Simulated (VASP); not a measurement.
# CsMgBiO3 (P1) in VASP: further runs

CsMgBiO3 is run at these levels: PBE; tasks: single point.

Everything below comes from runs of VASP 6.6.1. Logs are shortened: lines on timing, memory, paths and dates and some standing lists are left out, and cuts for length are marked.

## 1. The cell of the first run

The typed cell holds 6 atoms: a = 5.323 Å, b = 5.323 Å, c = 5.323 Å, α = 74.73°, β = 74.73°, γ = 74.73°.

## 2. Single point, PBE

The input, INCAR:

```
  ALGO = Normal
  EDIFF = 1E-6
  ENCUT = 520
  GGA = PE
  ISIF = 2
  ISMEAR = 0
  LASPH = T
  LCHARG = F
  LREAL = F
  LWAVE = F
  NBANDS = 31
  NELM = 60
  PREC = Accurate
  SIGMA = 0.01
```

The input, KPOINTS:

```
k-points
0
Gamma
  2 2 2
```

The input, POSCAR:

```
CsMgBiO3
1.0
    3.2305168900      1.8651397900      3.7970092100
   -3.2305168900      1.8651397900      3.7970092100
    0.0000000000     -3.7302795900      3.7970092100
Cs Mg Bi O
1 1 1 3
Direct
    0.9152526184      0.9262700503      0.9164635307
    0.3008248680      0.2968118879      0.3057808579
    0.5665291657      0.5631355911      0.5655183845
    0.5084418716      0.9731557397      0.4654240026
    0.4758597745      0.4879884837      0.9853877301
    0.9835775670      0.4656363034      0.5126828721
```

Potentials or basis: VASP PAW PBE potentials, release 64 (Cs_sv, Mg, Bi_d, O).

The run is started by

```console
$ cat potpaw_PBE.64/Cs_sv/POTCAR potpaw_PBE.64/Mg/POTCAR potpaw_PBE.64/Bi_d/POTCAR potpaw_PBE.64/O/POTCAR > POTCAR
$ mpirun -np 1 vasp_std > vasp.out
```

OUTCAR:

```text
EDIFF = 1E-6
   ENCUT = 520
   GGA = PE
   ISIF = 2
   ISMEAR = 0
   LASPH = T
   LREAL = F
   NELM = 60
   PREC = Accurate

 ion  position               nearest neighbor table
   1  0.915  0.926  0.916-
   2  0.301  0.297  0.306-   5 1.89   6 1.90   4 1.91   3 3.01
   3  0.567  0.563  0.566-   4 2.06   6 2.10   5 2.11   2 3.01
   4  0.508  0.973  0.465-   2 1.91   3 2.06
   5  0.476  0.488  0.985-   2 1.89   3 2.11
   6  0.984  0.466  0.513-   2 1.90   3 2.10

  LATTYP: Found a trigonal (rhomboedric) cell.
 ALAT       =     5.3228060977
 COS(alpha) =     0.2632964948

  Lattice vectors:

 A1 = (   3.2305168900,   1.8651397900,   3.7970092100)
 A2 = (  -3.2305168900,   1.8651397900,   3.7970092100)
 A3 = (   0.0000000000,  -3.7302795900,   3.7970092100)

Analysis of symmetry for initial positions (statically):
=====================================================================
 Subroutine PRICEL returns:
 Original cell was already a primitive cell.

 Routine SETGRP: Setting up the symmetry group for a
 trigonal (rhombohedral) supercell.

 Subroutine GETGRP returns: Found  1 space group operations
 (whereof  1 operations were pure point group operations)
 out of a pool of 12 trial point group operations.

The static configuration has the point symmetry C_1 .

Analysis of symmetry for dynamics (positions and initial velocities):
=====================================================================
 Subroutine PRICEL returns:
 Original cell was already a primitive cell.

 Routine SETGRP: Setting up the symmetry group for a
 trigonal (rhombohedral) supercell.

 Subroutine GETGRP returns: Found  1 space group operations
 (whereof  1 operations were pure point group operations)
 out of a pool of 12 trial point group operations.

The dynamic configuration has the point symmetry C_1 .

 Subroutine INISYM returns: Found  1 space group operations
 (whereof  1 operations are pure point group operations),
 and found     1 'primitive' translations

----------------------------------------------------------------------------------------

                                     Primitive cell

  volume of cell :     137.2702

  direct lattice vectors                    reciprocal lattice vectors
     3.230516890  1.865139790  3.797009210     0.154773993  0.089358807  0.087788392
    -3.230516890  1.865139790  3.797009210    -0.154773993  0.089358807  0.087788392
     0.000000000 -3.730279590  3.797009210     0.000000000 -0.178717614  0.087788392

  length of vectors
     5.322806098  5.322806098  5.322806098     0.199115010  0.199115010  0.199115010

  position of ions in fractional coordinates (direct lattice)
     0.915252618  0.926270050  0.916463531
     0.300824868  0.296811888  0.305780858
     0.566529166  0.563135591  0.565518385
     0.508441872  0.973155740  0.465424003
     0.475859775  0.487988484  0.985387730
     0.983577567  0.465636303  0.512682872

  ion indices of the primitive-cell ions
   primitive index   ion index
                 1           1
                 2           2
                 3           3
                 4           4
                 5           5
                 6           6

----------------------------------------------------------------------------------------

 KPOINTS: k-points

Automatic generation of k-mesh.
 Grid dimensions read from file:
 generate k-points for:    2    2    2

 Generating k-lattice:

  Cartesian coordinates                     Fractional coordinates (reciprocal lattice)
     0.077386997  0.044679403  0.043894196     0.500000000  0.000000000  0.000000000
    -0.077386997  0.044679403  0.043894196     0.000000000  0.500000000  0.000000000
     0.000000000 -0.089358807  0.043894196     0.000000000  0.000000000  0.500000000

  Length of vectors
     0.099557505  0.099557505  0.099557505

  Shift w.r.t. Gamma in fractional coordinates (k-lattice)
     0.000000000  0.000000000  0.000000000

 Subroutine IBZKPT returns following result:
 ===========================================

 Found      8 irreducible k-points:

 Following reciprocal coordinates:
            Coordinates               Weight
  0.000000  0.000000  0.000000      1.000000
  0.500000  0.000000  0.000000      1.000000
  0.000000  0.500000  0.000000      1.000000
 -0.000000 -0.000000  0.500000      1.000000
  0.500000  0.500000  0.000000      1.000000
  0.500000  0.000000  0.500000      1.000000
  0.000000  0.500000  0.500000      1.000000
  0.500000  0.500000  0.500000      1.000000
   k-points           NKPTS =      8   k-points in BZ     NKDIM =      8   number of bands    NBANDS=     31
   number of dos      NEDOS =    301   number of ions     NIONS =      6
   total plane-waves  NPLWV =  64000
   dimension x,y,z NGX =    40 NGY =   40 NGZ =   40
   dimension x,y,z NGXF=    80 NGYF=   80 NGZF=   80
   ions per type =               1   1   1   3
   NGX,Y,Z   is equivalent  to a cutoff of  12.49, 12.49, 12.49 a.u.
   NGXF,Y,Z  is equivalent  to a cutoff of  24.99, 24.99, 24.99 a.u.
 SYSTEM =  unknown system
   PREC   = accura    normal or accurate (medium, high low for compatibility)
   ISTART =      0    job   : 0-new  1-cont  2-samecut
   ICHARG =      2    charge: 1-file 2-atom 10-const
   ISPIN  =      1    spin polarized calculation?
   LNONCOLLINEAR =      F non collinear calculations
   LSORBIT =      F    spin-orbit coupling
   LASPH  =      T    aspherical Exc in radial PAW
   ENCUT  =  520.0 eV  38.22 Ry    6.18 a.u.   9.90  9.90  9.90*2*pi/ulx,y,z
   NELM   =     60;   NELMIN=  2; NELMDL= -5     # of ELM steps
   EDIFF  = 0.1E-05   stopping-criterion for ELM
   LREAL  =      F    real-space projection
   EDIFFG = 0.1E-04   stopping-criterion for IOM
   NSW    =      0    number of steps for IOM
   IBRION =     -1    ionic relax: 0-MD 1-quasi-New 2-CG
   NFREE  =      0    steps in history (QN), initial steepest desc. (CG)
   ISIF   =      2    stress and relaxation
   ISYM   =      2    0-nonsym 1-usesym 2-fastsym
   POTIM  = 0.5000    time-step for ionic-motion
   TEBEG  =    0.0;   TEEND  =   0.0 temperature during run
   PSTRESS=    0.0 pullay stress
   NELECT =      44.0000    total number of electrons
   NUPDOWN=      -1.0000    fix difference up-down
   EMIN   =  10.00;   EMAX   =-10.00  energy-range for DOS
   EFERMI =   0.00;   METHOD = LEGACY
   ISMEAR =     0;   SIGMA  =   0.01  broadening in eV -4-tet -1-fermi 0-gaus
   EFERMI_NEDOS =   21; number of points for ismear=-14 and -15
   IALGO  =     38    algorithm
   IMIX   =      4    mixing-type and parameters
     AMIX     =   0.40;   BMIX     =  1.00
     AMIX_MAG =   1.60;   BMIX_MAG =  1.00
  volume/ion in A,a.u.               =      22.88       154.39
  Fermi-wavevector in a.u.,A,eV,Ry     =   1.120384  2.117219 17.078858  1.255261
  Thomas-Fermi vector in A             =   2.257030
   LORBIT       =      0    0 simple, 1 ext, 2 COOP (PROOUT), +10 PAW based schemes
   GGA     = PE    functional components
   LHFCALC =     F    Hartree Fock is set to
   AEXX    =    0.0000 exact exchange contribution
   IVDW    =     0    specifies the selected vdW correction
   LEPSILON=     F    determine dielectric tensor
   LRPA    =     F    only Hartree local field effects (RPA)
 non-spin polarized calculation
 Gauss-broadening in eV      SIGMA  =   0.01
  energy-cutoff  :      520.00
  volume of cell :      137.27
 maximum number of plane-waves:      3698
 NGX is ok and might be reduce to    40
   NGX = 19   NGY = 19   NGZ = 19

 number of electron      44.0000006 magnetization

 Free energy of the ion-electron system (eV)
  ---------------------------------------------------
  ext. energy  EPLUGINS =         0.00000000
  ---------------------------------------------------
  free energy    TOTEN  =       -30.35095551 eV

  energy without entropy =      -30.35095551  energy(sigma->0) =      -30.35095551

 E-fermi :   1.9147     XC(G=0):  -8.4035

 val. band max:        1.7984889454   @ k =   0.5000   0.5000   0.5000
 cond. band min:       4.3055930749   @ k =   0.5000   0.5000   0.5000
 fundamental gap:      2.5071041296
 Fermi energy:         1.9146991772

 k-point     1 :       0.0000    0.0000    0.0000
  band No.  band energies     occupation
      1     -20.5215      2.00000
      2     -20.4843      2.00000
      3     -20.3135      2.00000
      4     -20.2477      2.00000
      5     -20.2344      2.00000
      6     -18.8895      2.00000
[... 23 lines left out ...]
     30       9.3508      0.00000
     31       9.5442      0.00000

 k-point     2 :       0.5000    0.0000    0.0000
  band No.  band energies     occupation
      1     -20.5196      2.00000
      2     -20.4795      2.00000
      3     -20.3136      2.00000
      4     -20.2486      2.00000
      5     -20.2347      2.00000
      6     -18.8737      2.00000
[... 23 lines left out ...]
     30       9.3798      0.00000
     31       9.6230      0.00000

 k-point     3 :       0.0000    0.5000    0.0000
  band No.  band energies     occupation
      1     -20.5151      2.00000
      2     -20.4841      2.00000
      3     -20.3135      2.00000
      4     -20.2480      2.00000
      5     -20.2353      2.00000
      6     -18.8728      2.00000
[... 23 lines left out ...]
     30       9.4466      0.00000
     31       9.7397      0.00000

 k-point     4 :      -0.0000   -0.0000    0.5000
  band No.  band energies     occupation
      1     -20.5206      2.00000
      2     -20.4792      2.00000
      3     -20.3138      2.00000
      4     -20.2482      2.00000
      5     -20.2350      2.00000
      6     -18.8730      2.00000
[... 23 lines left out ...]
     30       9.3794      0.00000
     31       9.7443      0.00000

 k-point     5 :       0.5000    0.5000    0.0000
  band No.  band energies     occupation
      1     -20.5117      2.00000
      2     -20.4797      2.00000
      3     -20.3150      2.00000
      4     -20.2483      2.00000
      5     -20.2357      2.00000
      6     -18.8654      2.00000
[... 23 lines left out ...]
     30       9.3882      0.00000
     31       9.4338      0.00000

 k-point     6 :       0.5000    0.0000    0.5000
  band No.  band energies     occupation
      1     -20.5189      2.00000
      2     -20.4728      2.00000
      3     -20.3152      2.00000
      4     -20.2481      2.00000
      5     -20.2356      2.00000
      6     -18.8662      2.00000
[... 23 lines left out ...]
     30       9.3712      0.00000
     31       9.4156      0.00000

 k-point     7 :       0.0000    0.5000    0.5000
  band No.  band energies     occupation
      1     -20.5137      2.00000
      2     -20.4782      2.00000
      3     -20.3153      2.00000
      4     -20.2494      2.00000
      5     -20.2345      2.00000
      6     -18.8648      2.00000
[... 23 lines left out ...]
     30       9.4172      0.00000
     31       9.5186      0.00000

 k-point     8 :       0.5000    0.5000    0.5000
  band No.  band energies     occupation
      1     -20.5100      2.00000
      2     -20.4728      2.00000
      3     -20.3183      2.00000
      4     -20.2485      2.00000
      5     -20.2350      2.00000
      6     -18.8653      2.00000
[... 23 lines left out ...]
     30       9.8980      0.00000
     31       9.9797      0.00000

------------------------ aborting loop because EDIFF is reached ----------------------------------------

  FORCE on cell =-STRESS in cart. coord.  units (eV):
  Direction    XX          YY          ZZ          XY          YZ          ZX
  --------------------------------------------------------------------------------------
  -------------------------------------------------------------------------------------
  Total        0.5248443      0.5540073      2.0399370     -0.2882924      0.3606493     -0.4406183
  in kB        6.1258276      6.4662089     23.8095416     -3.3648636      4.2093915     -5.1427667
  external PRESSURE =      12.1338594 kB  Pullay stress =       0.0000000 kB

 VOLUME and BASIS-vectors are now :
 -----------------------------------------------------------------------------
  energy-cutoff  :      520.00
  volume of cell :      137.27
      direct lattice vectors                 reciprocal lattice vectors
     3.230516890  1.865139790  3.797009210     0.154773993  0.089358807  0.087788392
    -3.230516890  1.865139790  3.797009210    -0.154773993  0.089358807  0.087788392
     0.000000000 -3.730279590  3.797009210     0.000000000 -0.178717614  0.087788392

 POSITION                                       TOTAL-FORCE (eV/Angst)
 -----------------------------------------------------------------------------------
     -0.03559      0.01603     10.47210         0.108027     -0.066013     -0.073317
      0.01296     -0.02597      3.43029         0.011032     -0.056092     -0.016166
      0.01096     -0.00256      6.43663         0.373070     -0.298859      0.239355
     -1.50127      1.02723      7.39286        -0.177692      0.008940      0.146611
     -0.03918     -1.87806      7.40127        -0.117379      0.463589     -0.133212
      1.67322      0.79054      7.44934        -0.197057     -0.051564     -0.163271
 -----------------------------------------------------------------------------------
    total drift:                               -0.000117      0.000395     -0.000451

  FREE ENERGIE OF THE ION-ELECTRON SYSTEM (eV)
  ---------------------------------------------------
  free  energy   TOTEN  =       -30.3509555116 eV

  energy  without entropy=      -30.3509555116  energy(sigma->0) =      -30.35095551
```

Wall time 20 s (1 thread of Intel Xeon 6975P-C (Granite Rapids), shared host); peak memory 0.25 GiB.

What came out:

```
Free energy            : -30.3510 eV
Pressure               : 1.2 GPa
Largest force          : 0.535 eV/Å
Band gap on the k mesh : 2.51 eV, direct
```

Forces in eV/Å, atoms in the order of the input:
```
Cs   0.108 -0.066 -0.073
Mg   0.011 -0.056 -0.016
Bi   0.373 -0.299  0.239
O   -0.178  0.009  0.147
O   -0.117  0.464 -0.133
O   -0.197 -0.052 -0.163
```

Caveat: the k points lie up to 0.63 Å⁻¹ apart; spin-orbit coupling is left out, which moves the levels of the heavy elements.

(Part 1 of 2 ends here.)
